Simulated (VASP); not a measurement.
# ZrS2 (P-3m1) in VASP: further runs

ZrS2 is run at these levels: PBE; tasks: G0W0 quasiparticle levels.

Program: VASP 6.6.1. These are calculated values, not measurements. Logs are shortened: lines on timing, memory, paths and dates and some standing lists are left out, and cuts for length are marked.

**1. The cell of the first run**

The structure is trigonal, space group P-3m1 (No. 164). Conventional cell: a = 3.674 Å, b = 3.674 Å, c = 5.857 Å, α = 90.00°, β = 90.00°, γ = 120.00°. Within 3.4 Å of Zr (site symmetry -3m) lie 6 S at 2.57 Å. Within 3.4 Å of S (site symmetry 3m) lie 3 Zr at 2.57 Å.

**2. G0W0 quasiparticle levels, PBE**

Contents of POSCAR:

```
ZrS2
1.0
    3.6743990828      0.0000000000      0.0000000000
   -1.8371995414      3.1821229494      0.0000000000
    0.0000000000      0.0000000000      5.8568562426
Zr S
1 2
Direct
    0.0000000000      0.0000000000      0.0000000000
    0.3333333333      0.6666666667      0.2462324613
    0.6666666667      0.3333333333      0.7537675387
```

Contents of INCAR.step1:

```
ALGO     = Normal         # electronic algorithm
EDIFF    = 1E-8           # SCF threshold, eV
ENCUT    = 500            # plane-wave cutoff, eV
GGA      = PE             # functional
ISMEAR   = 0              # smearing method
LASPH    = T              # aspherical terms in the spheres
LCHARG   = F              # write CHGCAR
LREAL    = F              # projectors in reciprocal space
LWAVE    = T              # write WAVECAR
NELM     = 60             # most SCF steps
PREC     = Accurate       # precision mode
SIGMA    = 0.01           # smearing width, eV
```

Contents of INCAR.step2:

```
ALGO     = Exact          # electronic algorithm
EDIFF    = 1E-8           # SCF threshold, eV
ENCUT    = 500            # plane-wave cutoff, eV
GGA      = PE             # functional
ISMEAR   = 0              # smearing method
ISTART   = 1            
LASPH    = T              # aspherical terms in the spheres
LCHARG   = F              # write CHGCAR
LOPTICS  = T              # frequency-dependent dielectric function
LREAL    = F              # projectors in reciprocal space
LWAVE    = T              # write WAVECAR
NBANDS   = 103            # bands
NELM     = 1              # most SCF steps
PREC     = Accurate       # precision mode
SIGMA    = 0.01           # smearing width, eV
```

Contents of INCAR.step3:

```
ALGO     = EVGW0          # electronic algorithm
EDIFF    = 1E-8           # SCF threshold, eV
ENCUT    = 500            # plane-wave cutoff, eV
ENCUTGW  = 200.0          # cutoff of the response function
GGA      = PE             # functional
ISMEAR   = 0              # smearing method
ISTART   = 1            
LASPH    = T              # aspherical terms in the spheres
LCHARG   = F              # write CHGCAR
LREAL    = F              # projectors in reciprocal space
LWAVE    = F              # write WAVECAR
NBANDS   = 103            # bands
NBANDSGW = 20           
NELMGW   = 1            
NOMEGA   = 48             # frequency points
PREC     = Accurate       # precision mode
PRECFOCK = Fast         
SIGMA    = 0.01           # smearing width, eV
```

Contents of KPOINTS:

```
k-points
0
Gamma
  6 6 2
```

Potentials or basis: VASP PAW PBE potentials, release 64 (Zr_sv_GW, S_GW).

Started as:

```
> cat potpaw_PBE.64/Zr_sv_GW/POTCAR potpaw_PBE.64/S_GW/POTCAR > POTCAR
> cp INCAR.step1 INCAR
> mpirun -np 1 vasp_std > vasp.out
> cp INCAR.step2 INCAR
> mpirun -np 1 vasp_std > vasp.out
> cp INCAR.step3 INCAR
> mpirun -np 1 vasp_std > vasp.out
```

OUTCAR:

```text
EDIFF = 1E-8
   ENCUT = 500
   ENCUTGW = 200.0
   GGA = PE
   ISMEAR = 0
   ISTART = 1
   LASPH = T
   LREAL = F
   NELMGW = 1
   PREC = Accurate
   PRECFOCK = Fast

 ion  position               nearest neighbor table
   1  0.000  0.000  0.000-
   2  0.333  0.667  0.246-
   3  0.667  0.333  0.754-

  LATTYP: Found a hexagonal cell.
 ALAT       =     3.6743990828
 C/A-ratio  =     1.5939630156

  Lattice vectors:

 A1 = (   3.6743990828,   0.0000000000,   0.0000000000)
 A2 = (  -1.8371995414,   3.1821229494,   0.0000000000)
 A3 = (   0.0000000000,   0.0000000000,   5.8568562426)

Analysis of symmetry for initial positions (statically):
=====================================================================
 Subroutine PRICEL returns:
 Original cell was already a primitive cell.

 Routine SETGRP: Setting up the symmetry group for a
 hexagonal supercell.

 Subroutine GETGRP returns: Found 12 space group operations
 (whereof 12 operations were pure point group operations)
 out of a pool of 24 trial point group operations.

The static configuration has the point symmetry D_3d.

Analysis of symmetry for dynamics (positions and initial velocities):
=====================================================================
 Subroutine PRICEL returns:
 Original cell was already a primitive cell.

 Routine SETGRP: Setting up the symmetry group for a
 hexagonal supercell.

 Subroutine GETGRP returns: Found 12 space group operations
 (whereof 12 operations were pure point group operations)
 out of a pool of 24 trial point group operations.

The dynamic configuration has the point symmetry D_3d.

 Subroutine INISYM returns: Found 12 space group operations
 (whereof 12 operations are pure point group operations),
 and found     1 'primitive' translations

----------------------------------------------------------------------------------------

                                     Primitive cell

  volume of cell :      68.4806

  direct lattice vectors                    reciprocal lattice vectors
     3.674399083  0.000000000  0.000000000     0.272153345  0.157127807  0.000000000
    -1.837199541  3.182122949  0.000000000     0.000000000  0.314255614  0.000000000
     0.000000000  0.000000000  5.856856243     0.000000000  0.000000000  0.170740062

  length of vectors
     3.674399083  3.674399083  5.856856243     0.314255614  0.314255614  0.170740062

  position of ions in fractional coordinates (direct lattice)
     0.000000000  0.000000000  0.000000000
     0.333333333  0.666666667  0.246232461
     0.666666667  0.333333333  0.753767539

  ion indices of the primitive-cell ions
   primitive index   ion index
                 1           1
                 2           2
                 3           3

----------------------------------------------------------------------------------------

 KPOINTS: k-points

Automatic generation of k-mesh.
 Grid dimensions read from file:
 generate k-points for:    6    6    2

 Generating k-lattice:

  Cartesian coordinates                     Fractional coordinates (reciprocal lattice)
     0.045358891  0.026187968  0.000000000     0.166666667 -0.000000000  0.000000000
     0.000000000  0.052375936  0.000000000     0.000000000  0.166666667  0.000000000
     0.000000000  0.000000000  0.085370031     0.000000000  0.000000000  0.500000000

  Length of vectors
     0.052375936  0.052375936  0.085370031

  Shift w.r.t. Gamma in fractional coordinates (k-lattice)
     0.000000000  0.000000000  0.000000000

 Subroutine IBZKPT returns following result:
 ===========================================

 Found     14 irreducible k-points:

 Following reciprocal coordinates:
            Coordinates               Weight
  0.000000  0.000000  0.000000      1.000000
  0.166667  0.000000  0.000000      6.000000
  0.333333  0.000000  0.000000      6.000000
  0.500000 -0.000000  0.000000      3.000000
  0.166667  0.166667  0.000000      6.000000
  0.333333  0.166667  0.000000     12.000000
  0.333333  0.333333  0.000000      2.000000
  0.000000  0.000000  0.500000      1.000000
  0.166667  0.000000  0.500000      6.000000
  0.333333  0.000000  0.500000      6.000000
  0.500000 -0.000000  0.500000      3.000000
  0.166667  0.166667  0.500000      6.000000
  0.333333  0.166667  0.500000     12.000000
  0.333333  0.333333  0.500000      2.000000
   k-points           NKPTS =     14   k-points in BZ     NKDIM =     72   number of bands    NBANDS=    103
   number of dos      NEDOS =    301   number of ions     NIONS =      3
   total plane-waves  NPLWV =  37632
   dimension x,y,z NGX =    28 NGY =   28 NGZ =   48
   dimension x,y,z NGXF=    56 NGYF=   56 NGZF=   96
   ions per type =               1   2
   NGX,Y,Z   is equivalent  to a cutoff of  12.67, 12.67, 13.62 a.u.
   NGXF,Y,Z  is equivalent  to a cutoff of  25.34, 25.34, 27.25 a.u.
 SYSTEM =  unknown system
   PREC   = accura    normal or accurate (medium, high low for compatibility)
   ISTART =      1    job   : 0-new  1-cont  2-samecut
   ICHARG =      0    charge: 1-file 2-atom 10-const
   ISPIN  =      1    spin polarized calculation?
   LNONCOLLINEAR =      F non collinear calculations
   LSORBIT =      F    spin-orbit coupling
   LASPH  =      T    aspherical Exc in radial PAW
   ENCUT  =  500.0 eV  36.75 Ry    6.06 a.u.   6.70  6.70 10.68*2*pi/ulx,y,z
   NELM   =     60;   NELMIN=  2; NELMDL=  0     # of ELM steps
   EDIFF  = 0.1E-07   stopping-criterion for ELM
   LREAL  =      F    real-space projection
   EDIFFG = 0.1E-06   stopping-criterion for IOM
   NSW    =      0    number of steps for IOM
   IBRION =     -1    ionic relax: 0-MD 1-quasi-New 2-CG
   NFREE  =      0    steps in history (QN), initial steepest desc. (CG)
   ISIF   =      0    stress and relaxation
   ISYM   =      3    0-nonsym 1-usesym 2-fastsym
   POTIM  = 0.5000    time-step for ionic-motion
   TEBEG  =    0.0;   TEEND  =   0.0 temperature during run
   PSTRESS=    0.0 pullay stress
   NELECT =      24.0000    total number of electrons
   NUPDOWN=      -1.0000    fix difference up-down
   EMIN   =  10.00;   EMAX   =-10.00  energy-range for DOS
   EFERMI =   0.00;   METHOD = LEGACY
   ISMEAR =     0;   SIGMA  =   0.01  broadening in eV -4-tet -1-fermi 0-gaus
   EFERMI_NEDOS =   21; number of points for ismear=-14 and -15
   IALGO  =     38    algorithm
   IMIX   =      4    mixing-type and parameters
     AMIX     =   0.40;   BMIX     =  1.00
     AMIX_MAG =   1.60;   BMIX_MAG =  1.00
  volume/ion in A,a.u.               =      22.83       154.04
  Fermi-wavevector in a.u.,A,eV,Ry     =   1.154222  2.181163 18.126064  1.332228
  Thomas-Fermi vector in A             =   2.290860
   LORBIT       =      0    0 simple, 1 ext, 2 COOP (PROOUT), +10 PAW based schemes
   GGA     = PE    functional components
   LHFCALC =     T    Hartree Fock is set to
   PRECFOCK=fast      Normal, Fast or Accurate (Low or Medium for compatibility)
   ENCUT4O =  -1.0   cutoff for four orbital integrals eV
   NKREDX  =     1    reduce k-point grid by
   NKREDY  =     1    reduce k-point grid by
   NKREDZ  =     1    reduce k-point grid by
   AEXX    =    1.0000 exact exchange contribution
   HFSCREEN=    0.0000 screening length (either q_TF or 0.3 A-1)
   HFSCREENC=   0.0000 screening length for correlation (either q_TF or 0.3 A-1)
   ENCUTFOCK=  -1.0 apply spherical cutoff to Coloumb kernel
   IVDW    =     0    specifies the selected vdW correction
   LEPSILON=     F    determine dielectric tensor
   LRPA    =     F    only Hartree local field effects (RPA)
   LRPAFORCE           =     F    calculate RPA forces
   ENCUTGW             = 200.0    cutoff for response function in eV
   ENCUTGWSOFT         = 160.0    soft cutoff for Coulomb kernel in GW response function in eV
   ENCUTLF             =  -1.0    cutoff for local field effects
   NELMGW              =     1    number of iterations in solving QP/BSE equation
   NELMHF              =     1    number of iterations in the inner HF iteration
   NKREDLFX            =     1    NKREDLFY  =   1   NKREDLFZ  =   1
 non-spin polarized calculation
 Gauss-broadening in eV      SIGMA  =   0.01
  energy-cutoff  :      500.00
  volume of cell :       68.48
 maximum number of plane-waves:      1785
 NGX is ok and might be reduce to    28
  NGX = 16; NGY = 16; NGZ = 28
   NGX = 13   NGY = 13   NGZ = 21
 maximum number of plane-waves:       448

 QP shifts <psi_nk| G(iteration)W_0 |psi_nk>: iteration 1
 for sc-GW calculations column KS-energies equals QP-energies in previous step
 and V_xc(KS)=  KS-energies - (<T + V_ion + V_H > + <T+V_H+V_ion>^1  + <V_x>^1)

 k-point   1 :       0.0000    0.0000    0.0000
  band No.  KS-energies  QP-energies   sigma(KS)   V_xc(KS)     V^pw_x(r,r')   Z            occupation Imag(sigma)

      1     -44.4355     -44.9466     -21.5485     -20.6816     -34.2679       0.5895       2.0000       1.7347
      2     -22.5069     -23.2266     -20.4033     -19.3170     -27.5480       0.6626       2.0000       0.9821
      3     -22.3525     -23.0938     -20.6002     -19.4963     -27.5967       0.6716       2.0000       0.8369
      4     -22.3525     -23.0938     -20.6002     -19.4963     -27.5967       0.6716       2.0000       0.8369
      5      -8.1376      -8.5221     -13.7858     -13.2036     -21.2370       0.6604       2.0000       1.6819
      6      -6.6354      -7.0529     -14.7028     -14.0782     -21.4794       0.6684       2.0000       1.3379
[... 12 lines left out ...]
     19      10.4303      10.8386      -9.1979      -9.7132      -4.8723       0.7922       0.0000      -0.3068
     20      14.0496      14.7758      -9.4212     -10.3465      -4.7514       0.7848       0.0000      -0.4411

 k-point   2 :       0.1667    0.0000    0.0000
  band No.  KS-energies  QP-energies   sigma(KS)   V_xc(KS)     V^pw_x(r,r')   Z            occupation Imag(sigma)

      1     -44.4304     -44.9427     -21.5519     -20.6852     -34.2685       0.5911       2.0000       1.7358
      2     -22.4926     -23.2188     -20.4273     -19.3342     -27.5521       0.6643       2.0000       0.9567
      3     -22.4180     -23.1553     -20.5237     -19.4221     -27.5889       0.6693       2.0000       0.8932
      4     -22.3665     -23.1089     -20.5884     -19.4817     -27.5966       0.6708       2.0000       0.8445
      5      -7.8644      -8.2620     -13.9528     -13.3515     -21.2584       0.6613       2.0000       1.6070
      6      -6.7090      -7.1106     -14.6731     -14.0704     -21.4982       0.6664       2.0000       1.3505
[... 12 lines left out ...]
     19      11.9733      12.6000     -10.1466     -10.9478      -5.5394       0.7822       0.0000      -0.4460
     20      13.8392      14.5075      -9.5815     -10.4336      -4.7770       0.7843       0.0000      -0.5201

 k-point   3 :       0.3333    0.0000    0.0000
  band No.  KS-energies  QP-energies   sigma(KS)   V_xc(KS)     V^pw_x(r,r')   Z            occupation Imag(sigma)

      1     -44.4209     -44.9351     -21.5581     -20.6936     -34.2696       0.5949       2.0000       1.7385
      2     -22.5475     -23.2805     -20.3772     -19.2806     -27.5759       0.6684       2.0000       1.0082
      3     -22.4631     -23.2015     -20.4801     -19.3704     -27.5619       0.6653       2.0000       0.9017
      4     -22.3945     -23.1400     -20.5645     -19.4529     -27.5957       0.6707       2.0000       0.8590
      5      -7.2957      -7.6934     -14.3151     -13.7131     -21.3676       0.6607       2.0000       1.4682
      6      -6.8125      -7.2007     -14.6338     -14.0484     -21.5027       0.6631       2.0000       1.3672
[... 12 lines left out ...]
     19      12.7617      13.4741     -10.0737     -10.9822      -5.2923       0.7841       0.0000      -0.4917
     20      13.6734      14.1028      -8.9718      -9.5190      -4.2858       0.7849       0.0000      -0.4880
[... 217 lines left out ...]
 k-point  13 :       0.3333    0.1667    0.5000
  band No.  KS-energies  QP-energies   sigma(KS)   V_xc(KS)     V^pw_x(r,r')   Z            occupation Imag(sigma)

      1     -44.4163     -44.9319     -21.5610     -20.6983     -34.2704       0.5976       2.0000       1.7399
      2     -22.5765     -23.3122     -20.3515     -19.2511     -27.5754       0.6686       2.0000       1.0290
      3     -22.4512     -23.1917     -20.4969     -19.3859     -27.5669       0.6665       2.0000       0.8884
      4     -22.4416     -23.1873     -20.5157     -19.4003     -27.5877       0.6686       2.0000       0.8904
      5      -7.0811      -7.4493     -14.4577     -13.8996     -21.4808       0.6598       2.0000       1.4317
      6      -6.7391      -7.1429     -14.7152     -14.1095     -21.4984       0.6667       2.0000       1.3329
[... 12 lines left out ...]
     19      12.5651      13.2209      -9.8220     -10.6558      -5.1923       0.7865       0.0000      -0.4386
     20      13.7530      14.3814      -9.6387     -10.4430      -4.8341       0.7814       0.0000      -0.5222

 k-point  14 :       0.3333    0.3333    0.5000
  band No.  KS-energies  QP-energies   sigma(KS)   V_xc(KS)     V^pw_x(r,r')   Z            occupation Imag(sigma)

      1     -44.4138     -44.9311     -21.5626     -20.7001     -34.2706       0.5998       2.0000       1.7406
      2     -22.5294     -23.2692     -20.4102     -19.3037     -27.5806       0.6686       2.0000       0.9809
      3     -22.5294     -23.2692     -20.4102     -19.3037     -27.5806       0.6686       2.0000       0.9809
      4     -22.4427     -23.1903     -20.5137     -19.3954     -27.5676       0.6685       2.0000       0.8671
      5      -6.8429      -7.2247     -14.6385     -14.0623     -21.5160       0.6626       2.0000       1.3679
      6      -6.8429      -7.2247     -14.6385     -14.0623     -21.5160       0.6626       2.0000       1.3679
[... 12 lines left out ...]
     19      13.1947      13.8970     -10.3232     -11.2204      -5.3225       0.7827       0.0000      -0.5764
     20      13.1947      13.8970     -10.3232     -11.2204      -5.3225       0.7827       0.0000      -0.5764
```

Run time: 15 min. Hardware: 1 thread of AMD EPYC 7R13 (Zen 3), shared host; peak memory 1.2 GiB.

What came out:

```
Quasiparticle gap                                   : 1.94 eV
Least direct quasiparticle gap                      : 2.72 eV
Band gap of the starting levels on the mesh         : 0.88 eV
Least direct gap of the starting levels on the mesh : 1.49 eV
```

Caveat: the k points lie up to 0.54 Å⁻¹ apart; screening cutoff and mesh are small and nothing is extrapolated, so the quasiparticle values aren't converged.

(Part 1 of 2 ends here.)

Refining the calculation:

The output of the VASP run above holds a warning:

```
Automatic setting of frequency mesh for GW failed. Frequency mesh
properly not suitable for determining QP energies. Consider
increasing number of kpoints.
```

The frequency grid, with NOMEGA = 48 and OMEGAMAX left to VASP, is too coarse for a Kohn–Sham gap of 0.88 eV. By default VASP stretches the grid to reach the deepest valence level, and Zr_sv_GW holds deep semicore states, so few points are left for the transitions near the gap. The warning speaks of k-points, but it appears when OMEGAMAX/NOMEGA is more than about half the Kohn–Sham gap, and a denser frequency grid ends it on the same k mesh.

The run was repeated with these lines in the INCAR, and nothing else changed:

```
NOMEGA = 96
OMEGAMAX = 30
```

The warning no longer appears. A third run, with NOMEGA = 192, tests whether that is enough.

|  | first run | second run | third run |
| --- | --- | --- | --- |
| quasiparticle gap (eV) | 1.94 | 1.80 | 1.77 |
| least direct quasiparticle gap (eV) | 2.72 | 2.57 | 2.54 |

The coarse grid made the gap 0.14 eV wider than the second run's. Refining further moves it by only 0.03 eV, so about 1.77 eV is the value to keep from these settings. The k mesh, the bands and the response cutoff are unchanged, so this says nothing about their convergence.

All runs used VASP 6.6.1, the later ones in a build with local bug fixes that don't change this comparison. The second took 19 min on one core of an Intel Xeon Platinum 8259CL, on a shared host.
